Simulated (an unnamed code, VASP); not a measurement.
## PtSe2 in two plane-wave programs

Aim: how closely do two programs agree when they are given the same cell, functional and k mesh? The cell is taken from a series of runs on this material, whose earlier steps may have relaxed, scaled, displaced or heated it; both programs get it as it stands.

Program: the unnamed code. Level of theory: plane waves, with VASP 6.6.1 beside it; PBE. Results are calculated unless marked as measured.

## Step 1: Set-up

The cell holds 6 atoms: 2 Pt and 4 Se. Its edges and angles: a = 3.722 Å, b = 3.722 Å, c = 39.000 Å, α = 90.0°, β = 90.0°, γ = 120.0°. It derives from Pt1Se2. Vacuum lies along c.

As a file:

```cif
data_structure
_symmetry_space_group_name_H-M 'P 1'
_symmetry_Int_Tables_number 1
_cell_length_a 3.7217
_cell_length_b 3.7217
_cell_length_c 39.0000
_cell_angle_alpha 90.000
_cell_angle_beta 90.000
_cell_angle_gamma 120.000
_cell_volume 467.81
loop_
_atom_site_label
_atom_site_type_symbol
_atom_site_fract_x
_atom_site_fract_y
_atom_site_fract_z
_atom_site_occupancy
Pt1 Pt 0.00000 0.00000 0.43287 1
Pt2 Pt 0.33333 0.66667 0.56714 1
Se3 Se 0.33333 0.66667 0.46628 1
Se4 Se 0.66667 0.33333 0.39899 1
Se5 Se 0.00000 0.00000 0.60101 1
Se6 Se 0.66667 0.33333 0.53353 1
```

## Step 2: VASP: G0W0 gap, PBE

Quasiparticle shifts depend on high empty states and on the cores, so they are the hardest test of two PAW sets.

Lines of VASP's logs that name or quote its potential files are left out.

The run reads the wave functions of an earlier VASP run, which isn't shown here.

The input, INCAR:

```
SYSTEM = PtSe2
PREC = Accurate
ENCUT = 340
ISMEAR = 0
SIGMA = 0.01
LREAL = .FALSE.
GGA = PE
NBANDS = 340
LASPH = .TRUE.
ALGO = EVGW0
NELMGW = 1
ENCUTGW = 44
NOMEGA = 64
PRECFOCK = Fast
NBANDSGW = 38
LWAVE = .FALSE.
LCHARG = .FALSE.
```

The input, POSCAR:

```
PtSe2
1.0
    3.7216582853      0.0000000000      0.0000000000
   -1.8608291427      3.2230506193      0.0000000000
    0.0000000000      0.0000000000     39.0000000000
Pt Se
2 4
Direct
    0.0000000000      0.0000000000      0.4328692957
    0.3333333333      0.6666666667      0.5671446757
    0.3333333333      0.6666666667      0.4662805225
    0.6666666667      0.3333333333      0.3989890657
    0.0000000000      0.0000000000      0.6010109343
    0.6666666667      0.3333333333      0.5335265406
```

The input, KPOINTS:

```
Automatic mesh
0
Gamma
6 6 1
0 0 0
```

Potentials, in the order of the species: Pt_sv_GW and Se_GW (PBE family, release 64).

Launch:

```sh
> export OMP_NUM_THREADS=3
> mpirun -np 1 vasp_std
```

Numbers of over 12 decimals in the logs are rounded to 6 here.

What it wrote:

```text
[banner, memory and clock lines left out]
running    1 mpi-ranks, on    1 nodes
 distrk:  each k-point on    1 cores,    1 groups
 distr:  one band on    1 cores,    1 groups
 Offloading initialized ...    1 GPUs detected
 POSCAR found type information on POSCAR PtSe
 POSCAR found :  2 types and       6 ions
|                                                                             |
|           W    W    AA    RRRRR   N    N  II  N    N   GGGG   !!!           |
|           W    W   A  A   R    R  NN   N  II  NN   N  G    G  !!!           |
|           W    W  A    A  R    R  N N  N  II  N N  N  G       !!!           |
|           W WW W  AAAAAA  RRRRR   N  N N  II  N  N N  G  GGG   !            |
|           WW  WW  A    A  R   R   N   NN  II  N   NN  G    G                |
|           W    W  A    A  R    R  N    N  II  N    N   GGGG   !!!           |
|                                                                             |
|     The default for ENCUTGWSOFT is different in this version of VASP.       |
|     please manually set ENCUTGWSOFT =44 in the INCAR file.                  |
|                                                                             |

 LDA part: xc-table for (Slater+PW92), standard interpolation
 found WAVECAR, reading the header
 POSCAR, INCAR and KPOINTS ok, starting setup
 FFT: planning ... GRIDC
 FFT: planning ... GRID_SOFT
 FFT: planning ... GRID
 reading WAVECAR
 the WAVECAR file was read successfully
 initial charge from wavefunction

 The Fermi energy was updated, please check that it is located mid-gap
 values below the HOMO (VB) or above the LUMO (CB) will cause erroneous energies
 E-fermi :  -1.8795

 calculate exact exchange contribution
 the WAVEDER file was read successfully
|                                                                             |
|           W    W    AA    RRRRR   N    N  II  N    N   GGGG   !!!           |
|           W    W   A  A   R    R  NN   N  II  NN   N  G    G  !!!           |
|           W    W  A    A  R    R  N N  N  II  N N  N  G       !!!           |
|           W WW W  AAAAAA  RRRRR   N  N N  II  N  N N  G  GGG   !            |
|           WW  WW  A    A  R   R   N   NN  II  N   NN  G    G                |
|           W    W  A    A  R    R  N    N  II  N    N   GGGG   !!!           |
|                                                                             |
|     Automatic setting of frequency mesh for GW failed. Frequency mesh       |
|     properly not suitable for determining QP energies. Consider             |
|     increasing number of kpoints.                                           |
|                                                                             |

energies w=
    0.000    0.000    1.036    0.000    2.069    0.000    3.099    0.000
    4.123    0.000    5.138    0.000    6.145    0.000    7.141    0.000
    8.125    0.000    9.097    0.000   10.057    0.000   11.004    0.000
   11.939    0.000   12.862    0.000   13.773    0.000   14.674    0.000
   15.565    0.000   16.447    0.000   17.322    0.000   18.190    0.000
   19.054    0.000   19.915    0.000   20.773    0.000   21.632    0.000
   22.492    0.000   23.356    0.000   24.226    0.000   25.103    0.000
   25.989    0.000   26.888    0.000   27.801    0.000   28.732    0.000
   29.683    0.000   30.657    0.000   31.658    0.000   32.689    0.000
   33.755    0.000   34.861    0.000   36.011    0.000   37.212    0.000
   38.470    0.000   39.792    0.000   41.188    0.000   42.668    0.000
   44.242    0.000   45.925    0.000   47.731    0.000   49.681    0.000
   51.795    0.000   54.100    0.000   56.629    0.000   59.421    0.000
   62.524    0.000   65.998    0.000   69.920    0.000   74.388    0.000
   79.528    0.000   85.511    0.000   92.565    0.000  101.007    0.000
  111.291    0.000  124.093    0.000  140.453    0.000  162.075    0.000
 responsefunction array rank=     336
 LDA part: xc-table for (Slater+PW92), standard interpolation

 allocating  64 responsefunctions rank=   336
 shmem allocating  64 responsefunctions rank=   336
 response function shared by NCSHMEM nodes    1
 Doing            64  frequencies on each core in blocks of            64
NQ=   1    0.0000    0.0000    0.0000,
|.........|.........|.........|.........|.........|.........|.........|.........
 performed        850000 updates of chi_q(r,r)
 total number of BLAS operations        544.91 Gflops
NQ=   2    0.1667    0.0000    0.0000,
|.........|.........|.........|.........|.........|.........|.........|.........
 performed       2217000 updates of chi_q(r,r)
 total number of BLAS operations       1433.37 Gflops
NQ=   3    0.3333    0.0000    0.0000,
|.........|.........|.........|.........|.........|.........|.........|.........
 performed       3584000 updates of chi_q(r,r)
 total number of BLAS operations       2430.98 Gflops
NQ=   4    0.5000    0.0000    0.0000,
|.........|.........|.........|.........|.........|.........|.........|.........
 performed       4718000 updates of chi_q(r,r)
 total number of BLAS operations       3280.99 Gflops
NQ=   5    0.1667    0.1667    0.0000,
|.........|.........|.........|.........|.........|.........|.........|.........
 performed       6162000 updates of chi_q(r,r)
 total number of BLAS operations       4293.69 Gflops
NQ=   6    0.3333    0.1667    0.0000,
|.........|.........|.........|.........|.........|.........|.........|.........
 performed       7761000 updates of chi_q(r,r)
 total number of BLAS operations       5704.41 Gflops
NQ=   7    0.3333    0.3333    0.0000,
|.........|.........|.........|.........|.........|.........|.........|.........
 performed       8740000 updates of chi_q(r,r)
 total number of BLAS operations       6589.23 Gflops
 resolving degeneracies of screened two electron integrals

 calculate QP shifts <psi_nk| G(iteration)W_0 |psi_nk>: iteration 1
 entering main loop
```

From OUTCAR (step 2):

```text
ion  position               nearest neighbor table
   1  0.000  0.000  0.433-   3 2.51   3 2.51   3 2.51   4 2.52   4 2.52   4 2.52
   2  0.333  0.667  0.567-   6 2.52   6 2.52   6 2.52   5 2.52   5 2.52   5 2.52
   3  0.333  0.667  0.466-   1 2.51   1 2.51   1 2.51
   4  0.667  0.333  0.399-   1 2.52   1 2.52   1 2.52
   5  0.000  0.000  0.601-   2 2.52   2 2.52   2 2.52
   6  0.667  0.333  0.534-   2 2.52   2 2.52   2 2.52

  LATTYP: Found a hexagonal cell.
 ALAT       =     3.7216582853
 C/A-ratio  =    10.4791995961

 Subroutine GETGRP returns: Found  6 space group operations
 (whereof  6 operations were pure point group operations)

The static configuration has the point symmetry C_3v.

 Found      7 irreducible k-points:

   k-points           NKPTS =      7   k-points in BZ     NKDIM =     36   number of bands    NBANDS=    340

   dimension x,y,z NGX =    24 NGY =   24 NGZ =  240
   dimension x,y,z NGXF=    48 NGYF=   48 NGZF=  480

   ENCUT  =  340.0 eV  24.99 Ry    5.00 a.u.   5.60  5.60 58.64*2*pi/ulx,y,z

   NELECT =      60.0000    total number of electrons

  energy-cutoff  :      340.00
  volume of cell :      467.81
      direct lattice vectors                 reciprocal lattice vectors
     3.721658285  0.000000000  0.000000000     0.268697426  0.155132531 -0.000000000
    -1.860829143  3.223050619  0.000000000     0.000000000  0.310265062  0.000000000
     0.000000000  0.000000000 39.000000000     0.000000000 -0.000000000  0.025641026

 k-points in reciprocal lattice and weights: Automatic mesh
   0.00000000  0.00000000  0.00000000       0.028
   0.16666667  0.00000000  0.00000000       0.167
   0.33333333  0.00000000  0.00000000       0.167
   0.50000000  0.00000000  0.00000000       0.083
   0.16666667  0.16666667  0.00000000       0.167
   0.33333333  0.16666667  0.00000000       0.333
   0.33333333  0.33333333  0.00000000       0.056

 E-fermi :  -1.8795

 QP shifts <psi_nk| G(iteration)W_0 |psi_nk>: iteration 1
 for sc-GW calculations column KS-energies equals QP-energies in previous step
 and V_xc(KS)=  KS-energies - (<T + V_ion + V_H > + <T+V_H+V_ion>^1  + <V_x>^1)
 k-point   1 :       0.0000    0.0000    0.0000
  band No.  KS-energies  QP-energies   sigma(KS)   V_xc(KS)     V^pw_x(r,r')   Z            occupation Imag(sigma)
    ...
     27      -3.0347      -3.2312     -12.9183     -12.6697     -14.3449       0.7901       2.0000       0.2326
     28      -2.7927      -2.9590     -12.9718     -12.7613     -14.3220       0.7902       2.0000       0.2157
     29      -2.7927      -2.9590     -12.9718     -12.7613     -14.3220       0.7902       2.0000       0.2157
     30      -2.4219      -2.5632     -12.3486     -12.1700     -13.2322       0.7906       2.0000       0.1667
     31      -0.0798       1.0780     -14.0621     -15.5095     -12.2320       0.7999       0.0000      -0.2641
     32      -0.0798       1.0780     -14.0621     -15.5095     -12.2320       0.7999       0.0000      -0.2641
     33       0.2176       1.4286     -14.1891     -15.7007     -12.1654       0.8011       0.0000      -0.3059
     34       0.2176       1.4286     -14.1891     -15.7007     -12.1654       0.8011       0.0000      -0.3059
    ...

 k-point   2 :       0.1667    0.0000    0.0000
  band No.  KS-energies  QP-energies   sigma(KS)   V_xc(KS)     V^pw_x(r,r')   Z            occupation Imag(sigma)
    ...
     27      -3.1157      -3.3369     -14.1013     -13.8200     -15.9582       0.7864       2.0000       0.2655
     28      -3.0010      -3.2864     -14.2379     -13.8738     -16.2231       0.7838       2.0000       0.2819
     29      -2.8415      -3.0241     -14.0285     -13.7967     -15.7445       0.7877       2.0000       0.2413
     30      -2.3033      -2.3911     -13.9887     -13.8773     -15.2386       0.7875       2.0000       0.1764
     31      -1.1997      -0.2262     -13.6575     -14.8715     -12.0605       0.8018       0.0000      -0.1774
     32      -0.8783       0.1248     -13.4601     -14.7107     -11.6943       0.8021       0.0000      -0.2045
     33      -0.4368       0.6808     -13.7233     -15.1241     -11.8223       0.7978       0.0000      -0.2518
     34      -0.0453       1.1468     -13.9006     -15.3906     -11.7961       0.8000       0.0000      -0.2979
    ...

 k-point   3 :       0.3333    0.0000    0.0000
  band No.  KS-energies  QP-energies   sigma(KS)   V_xc(KS)     V^pw_x(r,r')   Z            occupation Imag(sigma)
    ...
     27      -3.8703      -4.1692     -15.3138     -14.9314     -17.8420       0.7815       2.0000       0.3476
     28      -3.6185      -3.9182     -14.3449     -13.9613     -16.4439       0.7812       2.0000       0.3158
     29      -3.5992      -3.8636     -15.0336     -14.6963     -17.3516       0.7840       2.0000       0.3162
     30      -3.1971      -3.4507     -14.6419     -14.3171     -16.7101       0.7806       2.0000       0.2920
     31      -1.3272      -0.3152     -14.0328     -15.3020     -12.3535       0.7973       0.0000      -0.1884
     32      -0.5575       0.5264     -13.6299     -14.9848     -11.5654       0.8000       0.0000      -0.2650
     33      -0.5430       0.5744     -13.7541     -15.1571     -11.7642       0.7964       0.0000      -0.2627
     34      -0.0353       1.1766     -13.8776     -15.3951     -11.6475       0.7986       0.0000      -0.3208
    ...

 k-point   4 :       0.5000    0.0000    0.0000
  band No.  KS-energies  QP-energies   sigma(KS)   V_xc(KS)     V^pw_x(r,r')   Z            occupation Imag(sigma)
    ...
     27      -4.7509      -5.0575     -18.5282     -18.1269     -22.4379       0.7640       2.0000       0.5283
     28      -4.5507      -4.9289     -12.8918     -12.4134     -14.9039       0.7905       2.0000       0.3420
     29      -4.4530      -4.8769     -12.5816     -12.0416     -14.5678       0.7849       2.0000       0.3724
     30      -4.0508      -4.4074     -12.6376     -12.1846     -14.4529       0.7870       2.0000       0.3246
     31      -0.5891       0.5703     -14.5175     -15.9736     -12.3908       0.7962       0.0000      -0.2796
     32      -0.4697       0.6551     -13.9085     -15.3219     -11.8801       0.7959       0.0000      -0.2751
     33      -0.3541       0.8158     -14.1891     -15.6573     -11.9377       0.7968       0.0000      -0.3035
     34       0.1062       1.3416     -14.0606     -15.6066     -11.7817       0.7991       0.0000      -0.3424
    ...

[... 3 further parts left out ...]
```

## Rerun on a finer frequency grid

The log of VASP's run of step 2 flags a fault:

```text
 -----------------------------------------------------------------------------
|                                                                             |
|           W    W    AA    RRRRR   N    N  II  N    N   GGGG   !!!           |
|           W    W   A  A   R    R  NN   N  II  NN   N  G    G  !!!           |
|           W    W  A    A  R    R  N N  N  II  N N  N  G       !!!           |
|           W WW W  AAAAAA  RRRRR   N  N N  II  N  N N  G  GGG   !            |
|           WW  WW  A    A  R   R   N   NN  II  N   NN  G    G                |
|           W    W  A    A  R    R  N    N  II  N    N   GGGG   !!!           |
|                                                                             |
|     Automatic setting of frequency mesh for GW failed. Frequency mesh       |
|     properly not suitable for determining QP energies. Consider             |
|     increasing number of kpoints.                                           |
|                                                                             |
 -----------------------------------------------------------------------------
```

The input set NOMEGA = 64 and nothing else about the grid, which reaches 162 eV with a spacing of 0.96 eV near 10 eV. Its first step, 1.04 eV, is too large beside a starting gap of 0.85 eV. The warning suggests more k points, but the grid itself can be refined on the same mesh. A coarse grid also brings a wide broadening, because the default CSHIFT goes as OMEGAMAX/NOMEGA, and that shifts the quasiparticle levels.

The cure is more frequencies, with the end of the grid's dense part (OMEGAMAX) set by hand. CSHIFT is fixed as well, or the broadening would change with every grid. After a fresh ground state and empty bands, the GW step runs with these changes:

```diff
-NOMEGA = 64
+NOMEGA = 768
+MAXMEM = 1400
+OMEGAMAX = 30
+CSHIFT = 0.2
```

MAXMEM only caps each rank's memory. Started by `mpirun -np 20 vasp_std`, it gives these band edges in OUTCAR:

```text
 k-point   2 :       0.1667    0.0000    0.0000
  band No.  KS-energies  QP-energies   sigma(KS)   V_xc(KS)     V^pw_x(r,r')   Z            occupation Imag(sigma)
    ...
     30      -2.3033      -2.1972     -13.7390     -13.8775     -15.2389       0.7664       2.0000       0.0227
    ...
 k-point   7 :       0.3333    0.3333    0.0000
  band No.  KS-energies  QP-energies   sigma(KS)   V_xc(KS)     V^pw_x(r,r')   Z            occupation Imag(sigma)
    ...
     31      -1.4556      -0.6993     -14.2874     -15.2829     -12.1326       0.7597       0.0000      -0.0287
```

All runs of the test:

| run | NOMEGA | OMEGAMAX (eV) | CSHIFT (eV) | spacing near 10 eV (eV) | grid warning | gap (eV) |
| --- | --- | --- | --- | --- | --- | --- |
| first run | 64 | default | default | 0.96 | yes | 1.957 |
| the same again | 64 | default | default | 0.96 | yes | 1.957 |
| test | 192 | 30 | 0.4 | 0.29 | no | 1.530 |
| test | 192 | 30 | 0.2 | 0.29 | no | 1.452 |
| test | 384 | 30 | 0.2 | 0.14 | no | 1.500 |
| rerun | 768 | 30 | 0.2 | 0.07 | no | 1.498 |
| test | 768 | 30 | 0.1 | 0.07 | no | 1.483 |

Doubling the grid from 384 to 768 points moves the gap by 2 meV, and the warning is gone. Halving the broadening from 0.4 to 0.2 eV moves it by 78 meV, and halving it again by 15 meV. The rerun is thus converged in the frequency integration to about 0.04 eV. The first run was on 1 × NVIDIA H100 80GB HBM3 (shared with other runs) with 1 MPI rank × 3 threads of AMD EPYC 7R13 (Zen 3), shared host. The new runs used another build of VASP 6.6.1, on 20 MPI ranks of AMD EPYC (Zen 4) in a virtual machine, shared host.

The quasiparticle gap on this mesh is 1.50 eV, not 1.96 eV: the first grid put it 0.46 eV (31 %) too high. The smallest direct gap goes from 2.16 to 1.72 eV. Any other number that rests on VASP's first quasiparticle levels is still that of the coarse grid. The reruns keep the bands, response cutoff and k mesh of the first, so they say nothing about convergence in those.

(Continued in part 2 of 2.)

[Lines on the potential files, build, host, timing and source positions are cut from VASP's logs without a mark.]

[Logs are printed without paths, hosts, clocks, repeated set-up lines and the standing remarks that a program may print on its own settings, such as how far it seeks lower states.]

[Hosts, paths, dates, database ids (printed as entryN), source tags and the programs' standing remarks are cut or masked in the printed files.]
